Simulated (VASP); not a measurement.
# BP in VASP: notebook

BP is run at these levels: r2SCAN; tasks: dielectric tensor.

Everything below comes from runs of VASP 6.6.1. Logs are shortened: lines on timing, memory, paths and dates and some standing lists are left out, and cuts for length are marked.

## 1. The cell of the first run

Symmetry: F-43m, No. 216, cubic system. Conventional cell: a = 4.537 Å, b = 4.537 Å, c = 4.537 Å, α = 90.00°, β = 90.00°, γ = 90.00°. Within 2.6 Å of B (site symmetry -43m) lie 4 P at 1.96 Å. P (site symmetry -43m) has 4 B at 1.96 Å within 2.6 Å.

## 2. Dielectric tensor, r2SCAN

Contents of INCAR:

```
SYSTEM = BP
PREC     = Accurate       ! precision mode
ENCUT    = 520            ! plane-wave cutoff, eV
EDIFF    = 1E-8           ! SCF threshold, eV
ISMEAR   = 0              ! smearing method
SIGMA    = 0.01           ! smearing width, eV
LREAL    = .FALSE.        ! projectors in reciprocal space
LASPH    = .TRUE.         ! aspherical terms in the spheres
NELM     = 80             ! most SCF steps
ALGO     = Normal         ! electronic algorithm
ISIF     = 2              ! what is computed and relaxed
LWAVE    = .FALSE.        ! write WAVECAR
LCHARG   = .FALSE.        ! write CHGCAR
METAGGA  = R2SCAN         ! meta-GGA
LMIXTAU  = .TRUE.       
LCALCEPS = .TRUE.
```

Contents of KPOINTS:

```
Automatic mesh
0
G
  8 8 8
  0 0 0
```

Contents of POSCAR:

```
BP
1.0
    0.0000000000      2.2683156689      2.2683156689
    2.2683156689      0.0000000000      2.2683156689
    2.2683156689      2.2683156689      0.0000000000
B P
1 1
Direct
    0.0000000000      0.0000000000      0.0000000000
    0.2500000000      0.2500000000      0.2500000000
```

Potentials or basis: VASP PAW PBE potentials, release 64 (B, P).

The run is started by

```bash
cat potpaw_PBE.64/B/POTCAR potpaw_PBE.64/P/POTCAR > POTCAR
mpirun -np 1 vasp_std > vasp.out
```

OUTCAR:

```text
SYSTEM = BP
   PREC = Accurate
   ENCUT = 520
   EDIFF = 1E-8
   ISMEAR = 0
   LREAL = .FALSE.
   LASPH = .TRUE.
   NELM = 80
   ISIF = 2
   METAGGA = R2SCAN

 ion  position               nearest neighbor table
   1  0.000  0.000  0.000-   2 1.96   2 1.96   2 1.96   2 1.96
   2  0.250  0.250  0.250-   1 1.96   1 1.96   1 1.96   1 1.96

  LATTYP: Found a face centered cubic cell.
 ALAT       =     4.5366313378

  Lattice vectors:

 A1 = (   0.0000000000,   2.2683156689,   2.2683156689)
 A2 = (   2.2683156689,   0.0000000000,   2.2683156689)
 A3 = (   2.2683156689,   2.2683156689,   0.0000000000)

Analysis of symmetry for initial positions (statically):
=====================================================================
 Subroutine PRICEL returns:
 Original cell was already a primitive cell.

 Routine SETGRP: Setting up the symmetry group for a
 face centered cubic supercell.

 Subroutine GETGRP returns: Found 24 space group operations
 (whereof 24 operations were pure point group operations)
 out of a pool of 48 trial point group operations.

The static configuration has the point symmetry T_d .

Analysis of symmetry for dynamics (positions and initial velocities):
=====================================================================
 Subroutine PRICEL returns:
 Original cell was already a primitive cell.

 Routine SETGRP: Setting up the symmetry group for a
 face centered cubic supercell.

 Subroutine GETGRP returns: Found 24 space group operations
 (whereof 24 operations were pure point group operations)
 out of a pool of 48 trial point group operations.

The dynamic configuration has the point symmetry T_d .

 Subroutine INISYM returns: Found 24 space group operations
 (whereof 24 operations are pure point group operations),
 and found     1 'primitive' translations

----------------------------------------------------------------------------------------

                                     Primitive cell

  volume of cell :      23.3421

  direct lattice vectors                    reciprocal lattice vectors
     0.000000000  2.268315669  2.268315669    -0.220427874  0.220427874  0.220427874
     2.268315669  0.000000000  2.268315669     0.220427874 -0.220427874  0.220427874
     2.268315669  2.268315669  0.000000000     0.220427874  0.220427874 -0.220427874

  length of vectors
     3.207882783  3.207882783  3.207882783     0.381792277  0.381792277  0.381792277

  position of ions in fractional coordinates (direct lattice)
     0.000000000  0.000000000  0.000000000
     0.250000000  0.250000000  0.250000000

  ion indices of the primitive-cell ions
   primitive index   ion index
                 1           1
                 2           2

----------------------------------------------------------------------------------------

 KPOINTS: Automatic mesh

Automatic generation of k-mesh.
 Grid dimensions read from file:
 generate k-points for:    8    8    8

 Generating k-lattice:

  Cartesian coordinates                     Fractional coordinates (reciprocal lattice)
    -0.027553484  0.027553484  0.027553484     0.125000000  0.000000000  0.000000000
     0.027553484 -0.027553484  0.027553484     0.000000000  0.125000000  0.000000000
     0.027553484  0.027553484 -0.027553484     0.000000000  0.000000000  0.125000000

  Length of vectors
     0.047724035  0.047724035  0.047724035

  Shift w.r.t. Gamma in fractional coordinates (k-lattice)
     0.000000000  0.000000000  0.000000000

 Subroutine IBZKPT returns following result:
 ===========================================

 Found     29 irreducible k-points:

 Following reciprocal coordinates:
            Coordinates               Weight
  0.000000  0.000000  0.000000      1.000000
  0.125000  0.000000  0.000000      8.000000
  0.250000  0.000000  0.000000      8.000000
  0.375000  0.000000  0.000000      8.000000
  0.500000  0.000000  0.000000      4.000000
  0.125000  0.125000  0.000000      6.000000
[... 16 lines left out ...]
  0.500000  0.250000  0.125000     48.000000
 -0.375000  0.250000  0.125000     24.000000
 [... further k-points ...]
   k-points           NKPTS =     29   k-points in BZ     NKDIM =     29   number of bands    NBANDS=      8
   number of dos      NEDOS =    301   number of ions     NIONS =      2
   total plane-waves  NPLWV =  13824
   dimension x,y,z NGX =    24 NGY =   24 NGZ =   24
   dimension x,y,z NGXF=    48 NGYF=   48 NGZF=   48
   ions per type =               1   1
   NGX,Y,Z   is equivalent  to a cutoff of  12.44, 12.44, 12.44 a.u.
   NGXF,Y,Z  is equivalent  to a cutoff of  24.88, 24.88, 24.88 a.u.
 SYSTEM =  BP
   PREC   = accura    normal or accurate (medium, high low for compatibility)
   ISTART =      0    job   : 0-new  1-cont  2-samecut
   ICHARG =      2    charge: 1-file 2-atom 10-const
   ISPIN  =      1    spin polarized calculation?
   LNONCOLLINEAR =      F non collinear calculations
   LSORBIT =      F    spin-orbit coupling
   LASPH  =      T    aspherical Exc in radial PAW
   ENCUT  =  520.0 eV  38.22 Ry    6.18 a.u.   5.96  5.96  5.96*2*pi/ulx,y,z
   NELM   =     80;   NELMIN=  2; NELMDL= -5     # of ELM steps
   EDIFF  = 0.1E-07   stopping-criterion for ELM
   LREAL  =      F    real-space projection
   EDIFFG = 0.1E-06   stopping-criterion for IOM
   NSW    =      0    number of steps for IOM
   IBRION =     -1    ionic relax: 0-MD 1-quasi-New 2-CG
   NFREE  =      0    steps in history (QN), initial steepest desc. (CG)
   ISIF   =      2    stress and relaxation
   ISYM   =      2    0-nonsym 1-usesym 2-fastsym
   POTIM  = 0.5000    time-step for ionic-motion
   TEBEG  =    0.0;   TEEND  =   0.0 temperature during run
   PSTRESS=    0.0 pullay stress
   NELECT =       8.0000    total number of electrons
   NUPDOWN=      -1.0000    fix difference up-down
   EMIN   =  10.00;   EMAX   =-10.00  energy-range for DOS
   EFERMI =   0.00;   METHOD = LEGACY
   ISMEAR =     0;   SIGMA  =   0.01  broadening in eV -4-tet -1-fermi 0-gaus
   EFERMI_NEDOS =   21; number of points for ismear=-14 and -15
   IALGO  =     38    algorithm
   IMIX   =      4    mixing-type and parameters
     AMIX     =   0.40;   BMIX     =  1.00
     AMIX_MAG =   1.60;   BMIX_MAG =  1.00
  volume/ion in A,a.u.               =      11.67        78.76
  Fermi-wavevector in a.u.,A,eV,Ry     =   1.145666  2.164995 17.858333  1.312550
  Thomas-Fermi vector in A             =   2.282353
   LORBIT       =      0    0 simple, 1 ext, 2 COOP (PROOUT), +10 PAW based schemes
   METAGGA = R2SCAN    functional components
   LHFCALC =     F    Hartree Fock is set to
   AEXX    =    0.0000 exact exchange contribution
   IVDW    =     0    specifies the selected vdW correction
   LEPSILON=     F    determine dielectric tensor
   LRPA    =     F    only Hartree local field effects (RPA)
   LRPA       =     F
 non-spin polarized calculation
 Gauss-broadening in eV      SIGMA  =   0.01
  energy-cutoff  :      520.00
  volume of cell :       23.34
 maximum number of plane-waves:       638
   NGX = 11   NGY = 11   NGZ = 11

 number of electron       8.0000000 magnetization

 Free energy of the ion-electron system (eV)
  ---------------------------------------------------
  ext. energy  EPLUGINS =         0.00000000
  ---------------------------------------------------
  free energy    TOTEN  =       -17.30956968 eV

  energy without entropy =      -17.30956968  energy(sigma->0) =      -17.30956968

 E-fermi :   7.4537     XC(G=0): -11.5046

 val. band max:        7.4008729224   @ k =   0.0000   0.0000   0.0000
 cond. band min:   10000.0000000000   @ k =   0.0000   0.0000   0.0000
 fundamental gap:   9992.5991270776
 Fermi energy:         7.4537446351

 k-point     1 :       0.0000    0.0000    0.0000
  band No.  band energies     occupation
      1      -8.8673      2.00000
      2       7.4004      2.00000
      3       7.4005      2.00000
      4       7.4009      2.00000
      5   10000.0000      0.00000
      6   10000.0000      0.00000
      7   10000.0000      0.00000
      8   10000.0000      0.00000
[... 243 lines left out ...]
 k-point    24 :      -0.3750    0.2500    0.1250
  band No.  band energies     occupation
      1      -4.6692      2.00000
      2      -1.5139      2.00000
      3       2.6341      2.00000
      4       4.1178      2.00000
      5   10000.0000      0.00000
      6   10000.0000      0.00000
      7   10000.0000      0.00000
      8   10000.0000      0.00000

 [... further k-points ...]

------------------------ aborting loop because EDIFF is reached ----------------------------------------

            Ionic dipole moment: p[ion]=(     5.67079     5.67079     5.67079 ) |e| Angst

 Total electronic dipole moment: p[elc]=(     0.00115     0.00115     0.01099 ) |e| Angst

 MACROSCOPIC STATIC DIELECTRIC TENSOR (including local field effects)
 ------------------------------------------------------
           8.632895    -0.000000    -0.000000
           0.000000     8.632895    -0.000000
           0.000000     0.000000     8.632895
 ------------------------------------------------------

 PIEZOELECTRIC TENSOR (including local field effects) (e Angst)
          XX          YY          ZZ          XY          YZ          ZX
  --------------------------------------------------------------------------------
  x     0.00000    -0.00000    -0.00000    -0.00000     0.09509     0.00000
  y    -0.00000    -0.00000    -0.00000     0.00000     0.00000     0.09509
  z     0.00000     0.00000     0.00000     0.09509    -0.00000    -0.00000

 PIEZOELECTRIC TENSOR (including local field effects) (C/m^2)
          XX          YY          ZZ          XY          YZ          ZX
  --------------------------------------------------------------------------------
  x     0.00000    -0.00000    -0.00000    -0.00000     0.06527     0.00000
  y    -0.00000    -0.00000    -0.00000     0.00000     0.00000     0.06527
  z     0.00000     0.00000     0.00000     0.06527    -0.00000    -0.00000

 BORN EFFECTIVE CHARGES (including local field effects) (in |e|, cummulative output)
 ---------------------------------------------------------------------------------
 ion    1
    1    -0.44266     0.00000    -0.00000
    2     0.00000    -0.44266     0.00000
    3    -0.00000     0.00000    -0.44266
 ion    2
    1     0.44266     0.00000     0.00000
    2     0.00000     0.44266    -0.00000
    3     0.00000     0.00000     0.44266

  FORCE on cell =-STRESS in cart. coord.  units (eV):
  Direction    XX          YY          ZZ          XY          YZ          ZX
  --------------------------------------------------------------------------------------
  -------------------------------------------------------------------------------------
  Total       -0.0730469     -0.0730469     -0.0730469     -0.0000000     -0.0000000     -0.0000000
  in kB       -5.0138597     -5.0138597     -5.0138597     -0.0000000     -0.0000000     -0.0000000
  external PRESSURE =      -5.0138597 kB  Pullay stress =       0.0000000 kB

 VOLUME and BASIS-vectors are now :
 -----------------------------------------------------------------------------
  energy-cutoff  :      520.00
  volume of cell :       23.34
      direct lattice vectors                 reciprocal lattice vectors
     0.000000000  2.268315669  2.268315669    -0.220427874  0.220427874  0.220427874
     2.268315669  0.000000000  2.268315669     0.220427874 -0.220427874  0.220427874
     2.268315669  2.268315669  0.000000000     0.220427874  0.220427874 -0.220427874

 POSITION                                       TOTAL-FORCE (eV/Angst)
 -----------------------------------------------------------------------------------
      0.00000      0.00000      0.00000        -0.000000      0.000000      0.000000
      1.13416      1.13416      1.13416         0.000000     -0.000000     -0.000000
 -----------------------------------------------------------------------------------
    total drift:                                0.000000      0.000000      0.000000

  FREE ENERGIE OF THE ION-ELECTRON SYSTEM (eV)
  ---------------------------------------------------
  free  energy   TOTEN  =       -17.3095696812 eV

  energy  without entropy=      -17.3095696812  energy(sigma->0) =      -17.30956968
```

Run time: 16 min. Hardware: 1 thread of AMD EPYC 9R45 (Zen 5), shared host; peak memory 0.23 GiB.

What came out:

| Item | Value |
| --- | --- |
| Band gap on the k mesh | 1.48 eV (least direct gap 3.64 eV) |
| Electronic dielectric tensor (diagonal) | 8.63 |
| Born charges (mean of the diagonal) | B -0.44; P +0.44 e |

Levels at points of the mesh, in eV from the valence-band top:
```
           k point  band 2  band 3  band 4  band 5  band 6  band 7
(0.00, 0.00, 0.00)    0.00    0.00    0.00    3.64    3.64    3.64
(0.50, 0.00, 0.00)   -9.51   -1.87   -1.87    4.14    5.03    5.03
(0.50, 0.50, 0.00)   -9.13   -4.35   -4.35    1.54    1.91   13.07
```

Electronic dielectric tensor:
```
8.63 0.00 0.00
0.00 8.63 0.00
0.00 0.00 8.63
```

Born effective charge tensors (e):
atom 1, B
```
-0.44  0.00  0.00
 0.00 -0.44  0.00
 0.00  0.00 -0.44
```
atom 2, P
```
0.44 0.00 0.00
0.00 0.44 0.00
0.00 0.00 0.44
```

Dipole moments of the cell (e·Å, modulo the quantum; the electronic one includes what the last applied field induces): ionic 5.671, 5.671, 5.671; electronic 0.001, 0.001, 0.011

Caveat: the PAW data sets were made with another functional, which shifts forces and pressure a little. A k mesh can miss the band edges.

## 3. Dielectric tensor, r2SCAN (epitaxial xy strain -2.0%)

Contents of INCAR:

```
SYSTEM = BP
ALGO = Normal ; EDIFF = 1E-8
ENCUT = 520 ; ISIF = 2
ISMEAR = 0 ; LASPH = .TRUE.
LCALCEPS = .TRUE. ; LCHARG = .FALSE.
LMIXTAU = .TRUE. ; LREAL = .FALSE.
LWAVE = .FALSE. ; METAGGA = R2SCAN
NELM = 60 ; PREC = Accurate
SIGMA = 0.01
```

Contents of KPOINTS:

```
k-points
0
G
  8 8 8
  0 0 0
```

Contents of POSCAR:

```
BP
1.0
    0.0000000000      2.2229493555      2.2868380549
    2.2229493555      0.0000000000      2.2868380549
    2.2229493555      2.2229493555      0.0000000000
B P
1 1
Direct
    0.0000000000      0.0000000000      0.0000000000
    0.2500000000      0.2500000000      0.2500000000
```

Potentials or basis: VASP PAW PBE potentials, release 64 (B, P).

The run is started by

```bash
cat potpaw_PBE.64/B/POTCAR potpaw_PBE.64/P/POTCAR > POTCAR
mpirun -np 1 vasp_std > vasp.out
```

OUTCAR:

```text
SYSTEM = BP
   EDIFF = 1E-8
   ENCUT = 520
   ISIF = 2
   ISMEAR = 0
   LASPH = .TRUE.
   LREAL = .FALSE.
   METAGGA = R2SCAN
   NELM = 60
   PREC = Accurate

 ion  position               nearest neighbor table
   1  0.000  0.000  0.000-   2 1.94   2 1.94   2 1.94   2 1.94
   2  0.250  0.250  0.250-   1 1.94   1 1.94   1 1.94   1 1.94

  LATTYP: Found a body centered tetragonal cell.
 ALAT       =     3.1437251270
 C/A-ratio  =     1.4548587822

  Lattice vectors:

 A1 = (  -2.2229493555,   0.0000000000,   2.2868380549)
 A2 = (   2.2229493555,   0.0000000000,   2.2868380549)
 A3 = (   0.0000000000,   2.2229493555,  -2.2868380549)

Analysis of symmetry for initial positions (statically):
=====================================================================
 Subroutine PRICEL returns:
 Original cell was already a primitive cell.

 Routine SETGRP: Setting up the symmetry group for a
 body centered tetragonal supercell.

[... 458 lines left out ...]
  z     0.00000     0.00000     0.00000     0.13588     0.00000     0.00000

 PIEZOELECTRIC TENSOR (including local field effects) (C/m^2)
          XX          YY          ZZ          XY          YZ          ZX
  --------------------------------------------------------------------------------
  x     0.00000    -0.00000     0.00000    -0.00000     0.12921     0.00000
  y    -0.00000     0.00000     0.00000     0.00000     0.00000     0.12921
  z     0.00000     0.00000     0.00000     0.09633     0.00000     0.00000

 BORN EFFECTIVE CHARGES (including local field effects) (in |e|, cummulative output)
 ---------------------------------------------------------------------------------
 ion    1
    1    -0.56058     0.00000     0.00000
    2     0.00000    -0.56058    -0.00000
    3     0.00000     0.00000    -0.52716
 ion    2
    1     0.56058     0.00000     0.00000
    2     0.00000     0.56058     0.00000
    3     0.00000     0.00000     0.52716

  FORCE on cell =-STRESS in cart. coord.  units (eV):
  Direction    XX          YY          ZZ          XY          YZ          ZX
  --------------------------------------------------------------------------------------
  -------------------------------------------------------------------------------------
  Total        1.1532570      1.1532570     -0.0804005      0.0000000      0.0000000      0.0000000
  in kB       81.7545854     81.7545854     -5.6996081      0.0000000      0.0000000      0.0000000
  external PRESSURE =      52.6031875 kB  Pullay stress =       0.0000000 kB

 VOLUME and BASIS-vectors are now :
 -----------------------------------------------------------------------------
  energy-cutoff  :      520.00
  volume of cell :       22.60
      direct lattice vectors                 reciprocal lattice vectors
     0.000000000  2.222949355  2.286838055    -0.224926402  0.224926402  0.218642505
     2.222949355  0.000000000  2.286838055     0.224926402 -0.224926402  0.218642505
     2.222949355  2.222949355  0.000000000     0.224926402  0.224926402 -0.218642505

 POSITION                                       TOTAL-FORCE (eV/Angst)
 -----------------------------------------------------------------------------------
      0.00000      0.00000      0.00000         0.000000      0.000000     -0.000000
      1.11147      1.11147      1.14342        -0.000000     -0.000000      0.000000
 -----------------------------------------------------------------------------------
    total drift:                                0.000000      0.000000      0.000000

  FREE ENERGIE OF THE ION-ELECTRON SYSTEM (eV)
  ---------------------------------------------------
  free  energy   TOTEN  =       -17.2868972167 eV

  energy  without entropy=      -17.2868972167  energy(sigma->0) =      -17.28689722
```

stdout:

```text
POSCAR found type information on POSCAR B P
 POSCAR found :  2 types and       2 ions
 scaLAPACK will be used
 -----------------------------------------------------------------------------
|                                                                             |
[... 110 lines left out ...]
 p_tot=(  0.556E+01  0.557E+01  0.572E+01 )
dp_tot=(  0.642E-05  0.941E-02  0.650E-05 )  diag[e(oo)]=(    ---    8.53217    ---   )
 p_tot=(  0.556E+01  0.557E+01  0.572E+01 )
dp_tot=(  0.648E-05  0.941E-02  0.656E-05 )  diag[e(oo)]=(    ---    8.53799    ---   )
 p_tot=(  0.556E+01  0.557E+01  0.572E+01 )
dp_tot=(  0.651E-05  0.940E-02  0.660E-05 )  diag[e(oo)]=(    ---    8.52716    ---   )
 p_tot=(  0.556E+01  0.557E+01  0.572E+01 )
dp_tot=(  0.654E-05  0.938E-02  0.663E-05 )  diag[ [...]
```

Run time: 19 min. Hardware: 1 thread of AMD EPYC 9R45 (Zen 5), shared host; peak memory 0.28 GiB.

What came out:

```
Band gap on the k mesh                  : 1.21 eV (least direct gap 3.54 eV)
Electronic dielectric tensor (diagonal) : 8.50, 8.50, 8.91
Born charges (mean of the diagonal)     : B -0.55; P +0.55 e
```

Electronic dielectric tensor:
```
8.50 0.00 0.00
0.00 8.50 0.00
0.00 0.00 8.91
```

Born effective charge tensors (e):
atom 1, B
```
-0.56  0.00  0.00
 0.00 -0.56  0.00
 0.00  0.00 -0.53
```
atom 2, P
```
0.56 0.00 0.00
0.00 0.56 0.00
0.00 0.00 0.53
```

Dipole moments of the cell (e·Å, modulo the quantum; the electronic one includes what the last applied field induces): ionic 5.557, 5.557, 5.717; electronic 0.001, 0.001, 0.011

Caveat: the cell differs from its parent crystal (epitaxial xy strain -2.0%); the PAW data sets were made with another functional, which shifts forces and pressure a little.

Where the log of VASP gives a gap of about 10000 eV, its empty bands hold a placeholder energy. The results here don't use that gap.

Refining the calculation:

There is a warning in the output of the VASP runs behind these results:

```
One or more components of EFIELD_PEAD are too large for comfort. In
all probability, you are too near to the onset of Zener tunneling.
Possible SOLUTIONS:
) Choose a smaller electric field.
) Use a less dense grid of k-points.
```

The finite field is too strong for this gap and k mesh. Near the onset of Zener tunnelling the polarised state is no longer stable, and the response needn't be linear. A weaker field also needs a tight EDIFF, as the signal shrinks with it.

Each run in the table below was done again with the change shown and all else as before. The warning no longer appears.

| run | change | quantity | first run | second run |
| --- | --- | --- | --- | --- |
| BP, r2SCAN, 8×8×8 mesh, input cell of 11.67 Å³ per atom | EFIELD_PEAD default → 0.002 0.002 0.002 | electronic dielectric constant, mean of the diagonal | 8.63 | 8.54 |
| BP, r2SCAN, 8×8×8 mesh, input cell of 11.30 Å³ per atom | EFIELD_PEAD default → 0.002 0.002 0.002 | electronic dielectric constant, mean of the diagonal | 8.64 | 8.57 |

The weaker fields' signals are nearer the noise of the electronic convergence, so the differences are a guide to the uncertainty rather than corrections.

All runs used VASP 6.6.1, the later ones in a build with local bug fixes. The second runs took 5.9 min to 15 min each on one core of an Intel Xeon, on a shared host.
